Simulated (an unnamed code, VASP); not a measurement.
# Ta2N: VASP beside the unnamed code, part 2 of 2

Aim: how closely do two programs agree when they are given the same cell, functional and k mesh? The structure shown is the start of the unnamed-code relaxation below; VASP solves that cell, so the two are compared at the walk's first step.

VASP 6.6.1 and the unnamed code.

So far. Step 3 (VASP: single point, PBEsol, start cell, pair 1): The run ends at a pressure of -2.14 GPa, with forces up to 1.2 eV/Å.

## (6) VASP: single point, PBEsol, start cell, pair 2

Level of this step: PBEsol; plane waves and PAW (N, Ta_pv) (VASP).

The same cell, functional, mesh and smearing now go to VASP, with its own data sets.

File INCAR:

```
SYSTEM = Ta2N
PREC = Accurate
ENCUT = 520
EDIFF = 1E-06
NELM = 120
ISMEAR = 0
SIGMA = 0.1
LREAL = .FALSE.
ALGO = Normal
GGA = PS
NBANDS = 19
LASPH = .TRUE.
LORBIT = 11
LWAVE = .FALSE.
LCHARG = .FALSE.
ISIF = 2
LDIPOL = .TRUE.
IDIPOL = 3
DIPOL = 0.5 0.5 0.35
LVHAR = .TRUE.
GGA_COMPAT = .FALSE.
NELMDL = -8
KPAR = 2
```

File POSCAR:

```
Ta2N
1.0
    3.0648360000      0.0000000000      0.0000000000
   -1.5324180000      2.6542260000      0.0000000000
    0.0000000000      0.0000000000     28.6000000000
N Ta
1 2
Direct
    0.0000000000      0.0000000000      0.3496503497
    0.3333333333      0.6666666667      0.3901386364
    0.6666666667      0.3333333333      0.3091620629
```

File KPOINTS:

```
Automatic mesh
0
Gamma
15 15 1
0 0 0
```

The projector-augmented-wave data sets are N and Ta_pv (PBE family, release 64).

On the command line:

```sh
> mpirun -np 2 vasp_std
```

Some long numbers in the logs are rounded to 6 decimals here.

What it wrote:

```text
[banner, memory and clock lines left out]
running    2 mpi-ranks, on    1 nodes
[...]
[... a notice as in an earlier step ...]

 LDA part: xc-table for (Slater+PW92), standard interpolation
 POSCAR, INCAR and KPOINTS ok, starting setup
[...]
entering main loop
       N       E                     dE             d eps       ncg     rms          rms(c)
DAV:   1     0.193566271097E+03    0.19357E+03   -0.13769E+04  1266   0.108E+03
DAV:   2    -0.202454109145E+02   -0.21381E+03   -0.21073E+03  1409   0.270E+02
DAV:   3    -0.366281148613E+02   -0.16383E+02   -0.16105E+02  1319   0.709E+01
DAV:   4    -0.371514071001E+02   -0.52329E+00   -0.51004E+00  1457   0.123E+01
[...]
DAV:  22    -0.332374858429E+02   -0.64153E-05   -0.32637E-07   838   0.218E-03    0.443E-04
DAV:  23    -0.332374984317E+02   -0.12589E-04   -0.45687E-07   765   0.149E-03    0.346E-04
DAV:  24    -0.332374993500E+02   -0.91831E-06   -0.13039E-08   564   0.504E-04
   1 F= -.33237499E+02 E0= -.33233904E+02  d E =-.719095E-02
```

Parts of OUTCAR (step 6):

```text
  Total        0.1761648      0.1761648      0.1041526      0.0000000      0.0000000      0.0000000
  in kB        1.2131610      1.2131612      0.7172482      0.0000000      0.0000000      0.0000000
  external PRESSURE =       1.0478568 kB  Pullay stress =       0.0000000 kB

 POSITION                                       TOTAL-FORCE (eV/Angst)
 -----------------------------------------------------------------------------------
      0.00000      0.00000     10.00000        -0.000000     -0.000000      0.000000
     -0.00000      1.76948     11.15797        -0.000000      0.000000      0.055802
      1.53242      0.88474      8.84203         0.000000     -0.000000     -0.055802
 -----------------------------------------------------------------------------------
    total drift:                                0.000000     -0.000000      0.000015

  FREE ENERGIE OF THE ION-ELECTRON SYSTEM (eV)
  ---------------------------------------------------
  free  energy   TOTEN  =       -33.2374993500 eV

  energy  without entropy=      -33.2303084018  energy(sigma->0) =      -33.23390388

[... 3 further parts left out ...]
[key lines of the parts left out:]
E-fermi :  -2.7812
```

The run ends at a pressure of 0.10 GPa, with forces up to 0.056 eV/Å.

## (7) Side by side

What differs besides the data sets and the points named for the pairs above, as far as they apply: the data sets hold 31 valence electrons in the unnamed code (on its PAW soft_1 files) and 27 in VASP; the cutoff is 420 eV in the unnamed code and 520 eV in VASP. Total energies have different zeros and are not compared.

Forces (eV/Å; atoms numbered as in POSCAR):

```
atom       unnamed x, y, z          VASP x, y, z
  N1   0.000, 0.000, 0.000   0.000, 0.000, 0.000
 Ta2  0.000, 0.000, -0.011   0.000, 0.000, 0.056
 Ta3   0.000, 0.000, 0.011  0.000, 0.000, -0.056
```

The forces differ by 31 meV/Å r.m.s., where the r.m.s. force is 0.005 eV/Å in the unnamed code and 0.026 eV/Å in VASP: the atoms lie near their places of rest in the unnamed code, so a percentage would say little (all taken over all components). With vacuum in the cell, a pressure given here is an average over mostly empty space and none of the material.

## (8) the unnamed code: relaxation, PBEsol

The two programs are compared at the cell with which this relaxation starts, whose forces are those of its first step.

The structure compared here is the start of the unnamed-code relaxation; VASP solves that cell, so the two are compared at the walk's first step.

File input.yaml:

```yaml
crystal:
  lattice:
    - [3.0652300475, 0.0, 0.0]
    - [-1.5326150238, 2.6545670895, 0.0]
    - [0.0, 0.0, 28.6]
  atoms:
    - { symbol: "N", position: [0.0, 0.0, 0.3496503497] }
    - { symbol: Ta, position: [0.3333333333, 0.6666666667, 0.3901158861] }
    - { symbol: Ta, position: [0.6666666667, 0.3333333333, 0.3091848133] }
  periodic: [true, true, false]
kpoints:
  mp_grid: { grid: [18, 18, 1] }
hamiltonian:
  xc: pbesol
  pseudopotentials: { kind: paw, paw: { folder: soft_1 }, xc_functional: pbe }
scf:
  occupations: { method: methfessel_paxton, width: 0.2 }
output:
  forces: true
  stress: true
  eigenvalues: true
  write_density: true
  write_potential: true
  elf: true
  volumetric_format: npy
relax:
  adjacent_minimum: "off"
  f_tol: 0.001
  max_steps: 60
  cell: { stress_2d_tol: 0.002 }
```

On the command line:

```sh
> dft run input.yaml --threads 4 --pin off --max-ram 16384MiB --backend cpu --events-out ev --progress --plain --runs-dir out
```

What it wrote:

```text
[...]
Crystal: 3 atoms, lattice volume = 232.714 Å³
Basis set: ecut = 420 eV, 4499 PW (Γ), exchange–correlation on 48×48×384 points (8 copies of the dense FFT grid, shifted against one another)
Bands: 20, of which v1, the nominal top of the filled ones, is band 16 counted from 1 (15 counted from 0)
Symmetry: 12 space group operations
[...]
k-points: 37 of 324
[...]
--- Relaxed structure (5 steps of the walk, 5 accepted, 1 SCFs on fresh bases) ---
[...]
cell:  # Å, volume = 233.1543 Å³
    - [3.068128, 2.8894783133982397e-11, 0]
    - [-1.534064, 2.657076, 0]
    - [0, 0, 28.6]
  atoms:
    - { symbol: N, position: [0, 0, 0.349650] }
    - { symbol: Ta, position: [0.333333, 0.666667, 0.389981] }
    - { symbol: Ta, position: [0.666667, 0.333333, 0.309319] }
[key lines of the parts left out:]
SCF converged after 7 iterations
Free energy (F): -19992.854687 eV
Fermi energy:    -4.893894 eV
P = ½ c Tr σ = 0.0018 N/m
```

The job ended after 19 s (4 threads of Arm Neoverse V2, shared host; peak memory 0.58 GiB).

## (9) VASP: single point, PBEsol, start cell, pair 3

The same cell, functional, mesh and smearing now go to VASP, with its own data sets.

Changes to INCAR since step 6:

```diff
@@ -5,4 +5,4 @@
 NELM = 120
-ISMEAR = 0
-SIGMA = 0.1
+ISMEAR = 1
+SIGMA = 0.2
 LREAL = .FALSE.
```

File POSCAR:

```
Ta2N
1.0
    3.0652300000      0.0000000000      0.0000000000
   -1.5326150000      2.6545670000      0.0000000000
    0.0000000000      0.0000000000     28.6000000000
N Ta
1 2
Direct
    0.0000000000      0.0000000000      0.3496503497
    0.3333332705      0.6666665411      0.3901158741
    0.6666667295      0.3333334589      0.3091848252
```

File KPOINTS:

```
Automatic mesh
0
Gamma
18 18 1
0 0 0
```

On the command line:

```sh
> mpirun -np 2 vasp_std
```

What it wrote:

```text
[... set-up lines as in an earlier step ...]
 entering main loop
       N       E                     dE             d eps       ncg     rms          rms(c)
DAV:   1     0.190588188811E+03    0.19059E+03   -0.13726E+04  1774   0.108E+03
DAV:   2    -0.208899815920E+02   -0.21148E+03   -0.20846E+03  1969   0.268E+02
DAV:   3    -0.365682232785E+02   -0.15678E+02   -0.15402E+02  1706   0.696E+01
DAV:   4    -0.371457390307E+02   -0.57752E+00   -0.56636E+00  2001   0.131E+01
[...]
DAV:  24    -0.332335917073E+02   -0.16074E-05   -0.26468E-08   796   0.638E-04    0.127E-04
DAV:  25    -0.332335938552E+02   -0.21479E-05   -0.99145E-08   903   0.531E-04    0.741E-05
DAV:  26    -0.332335941443E+02   -0.28907E-06   -0.91029E-09   757   0.284E-04
   1 F= -.33233594E+02 E0= -.33234654E+02  d E =0.317959E-02
```

Parts of OUTCAR (step 9):

```text
  Total        0.2156414      0.2156414     -0.0008228      0.0000000      0.0000000      0.0000000
  in kB        1.4846356      1.4846356     -0.0056651      0.0000000      0.0000000      0.0000000
  external PRESSURE =       0.9878687 kB  Pullay stress =       0.0000000 kB

 POSITION                                       TOTAL-FORCE (eV/Angst)
 -----------------------------------------------------------------------------------
      0.00000      0.00000     10.00000        -0.000000      0.000000      0.000000
     -0.00000      1.76971     11.15731         0.000000     -0.000000      0.010552
      1.53262      0.88486      8.84269        -0.000000     -0.000000     -0.010552
 -----------------------------------------------------------------------------------
    total drift:                                0.000000     -0.000000      0.000001

  FREE ENERGIE OF THE ION-ELECTRON SYSTEM (eV)
  ---------------------------------------------------
  free  energy   TOTEN  =       -33.2335941443 eV

  energy  without entropy=      -33.2367737340  energy(sigma->0) =      -33.23465401

[... 3 further parts left out ...]
[key lines of the parts left out:]
E-fermi :  -2.7255
```

The run ends at a pressure of 0.10 GPa, with forces up to 0.011 eV/Å.

## (10) Comparison

What differs besides the data sets and the points named for the pairs above, as far as they apply: the data sets hold 31 valence electrons in the unnamed code (on its PAW soft_1 files) and 27 in VASP. Total energies have different zeros and are not compared.

At this near-relaxed geometry the largest component of a force difference is 67 meV/Å. With vacuum in the cell, a pressure given here is an average over mostly empty space and none of the material.

## (11) What came out

| Property | Result |
| --- | --- |
| r.m.s. force difference (single point, PBEsol, start cell, pair 1) | 4.2 % of the r.m.s. force |
| r.m.s. force difference (single point, PBEsol, start cell, pair 2) | 31 meV/Å |
| r.m.s. force difference (single point, PBEsol, start cell, pair 3) | 31 meV/Å |

What this shows: The r.m.s. force difference is 31 meV/Å (single point, PBEsol, start cell, pair 3), beyond the 12 meV/Å picked in this series as the mark of a large difference. The data sets hold unlike numbers of valence electrons (31 in the unnamed code and 27 in VASP), so part of the differences comes from the potentials. What causes the difference of the single point, PBEsol, start cell, pair 1 pair stays open here. What causes the difference of the single point, PBEsol, start cell, pair 2 pair stays open here. What causes the difference of the single point, PBEsol, start cell, pair 3 pair stays open here. 4 further runs of this series are not shown here. Such differences can come from data sets, numerical settings and the points named under the comparisons, not from the functional's error against experiment.

[Lines on the potential files, build, host, timing and source positions are cut from VASP's logs without a mark.]

[Logs are printed without paths, hosts, clocks, repeated set-up lines and the standing remarks that a program may print on its own settings, such as how far it seeks lower states.]

[Hosts, paths, dates, database ids (printed as entryN), source tags and the programs' standing remarks are cut or masked in the printed files.]
